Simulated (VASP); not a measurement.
A run of VASP 6.6.1 is set up as follows.

Contents of INCAR:

```
SYSTEM = SiC
PREC = Accurate
ENCUT = 520
EDIFF = 1E-8
ISMEAR = 0
SIGMA = 0.01
LREAL = .False.
LASPH = .True.
NELM = 60
ALGO = Normal
ISIF = 2
LWAVE = .False.
LCHARG = .False.
METAGGA = R2SCAN
LMIXTAU = .True.
LCALCEPS = .True.
```

File KPOINTS:

```
regular mesh
0
Gamma
  9 9 4
  0 0 0
```

File POSCAR:

```
SiC
1.0
    3.0753562392      0.0000000000      0.0000000000
   -1.5376781196      2.6633366288      0.0000000000
    0.0000000000      0.0000000000      4.9471459292
Si C
2 2
Direct
    0.3333333333      0.6666666667     -0.0015084448
    0.6666666667      0.3333333333      0.4984915552
    0.3333333333      0.6666666667      0.3765084448
    0.6666666667      0.3333333333      0.8765084448
```

Potentials or basis: VASP PAW PBE potentials, release 64 (Si, C).

Launch:

```sh
$ cat potpaw_PBE.64/Si/POTCAR potpaw_PBE.64/C/POTCAR > POTCAR
$ mpirun -np 1 vasp_std > vasp.out
```

(1) Estimate the electronic dielectric tensor (diagonal).

(2) Estimate the Born charges (mean of the diagonal).

(3) Predict the band gap on the k mesh.

Answers

(1) 6.43, 6.43, 6.64.

(2) Si +2.75; C -2.75 e.

(3) 2.70 eV (least direct gap 4.40 eV).

Caveat: the cell differs from its parent crystal (uniaxial z strain -2.0%).

Timing: the VASP run behind this (4 atoms in its input) took 20 min of wall time on one MPI rank of Intel Xeon Platinum 8488C (Sapphire Rapids). The host was shared, so the time is rough.

Checking the settings:

There is a warning in the output of the VASP run above:

```
One or more components of EFIELD_PEAD are too large for comfort. In
all probability, you are too near to the onset of Zener tunneling.
Possible SOLUTIONS:
) Choose a smaller electric field.
) Use a less dense grid of k-points.
```

The finite field is too strong for this gap and k mesh. Near the onset of Zener tunnelling the polarised state is no longer stable, and the response needn't be linear. A weaker field also needs a tight EDIFF, as the signal shrinks with it.

So the calculation was run again with this line in the INCAR, all else as before:

```
EFIELD_PEAD = 0.002 0.002 0.002
```

The warning no longer appears.

|  | first run | second run |
| --- | --- | --- |
| electronic dielectric constant, mean of the diagonal | 6.50 | 6.66 |
| largest Born charge in size, mean of the diagonal (e) | 2.75 | 2.82 |

With the change the largest Born charge rises by 0.07 e and the dielectric constant rises by 0.16 (2.5 %). The weaker field's signal is nearer the noise of the electronic convergence, so the difference is a guide to the uncertainty rather than a correction.

Both runs used VASP 6.6.1, the later one in a build with local bug fixes that don't change this comparison. The second took 13 min on one core of an Intel Xeon 6975P-C, on a shared host.
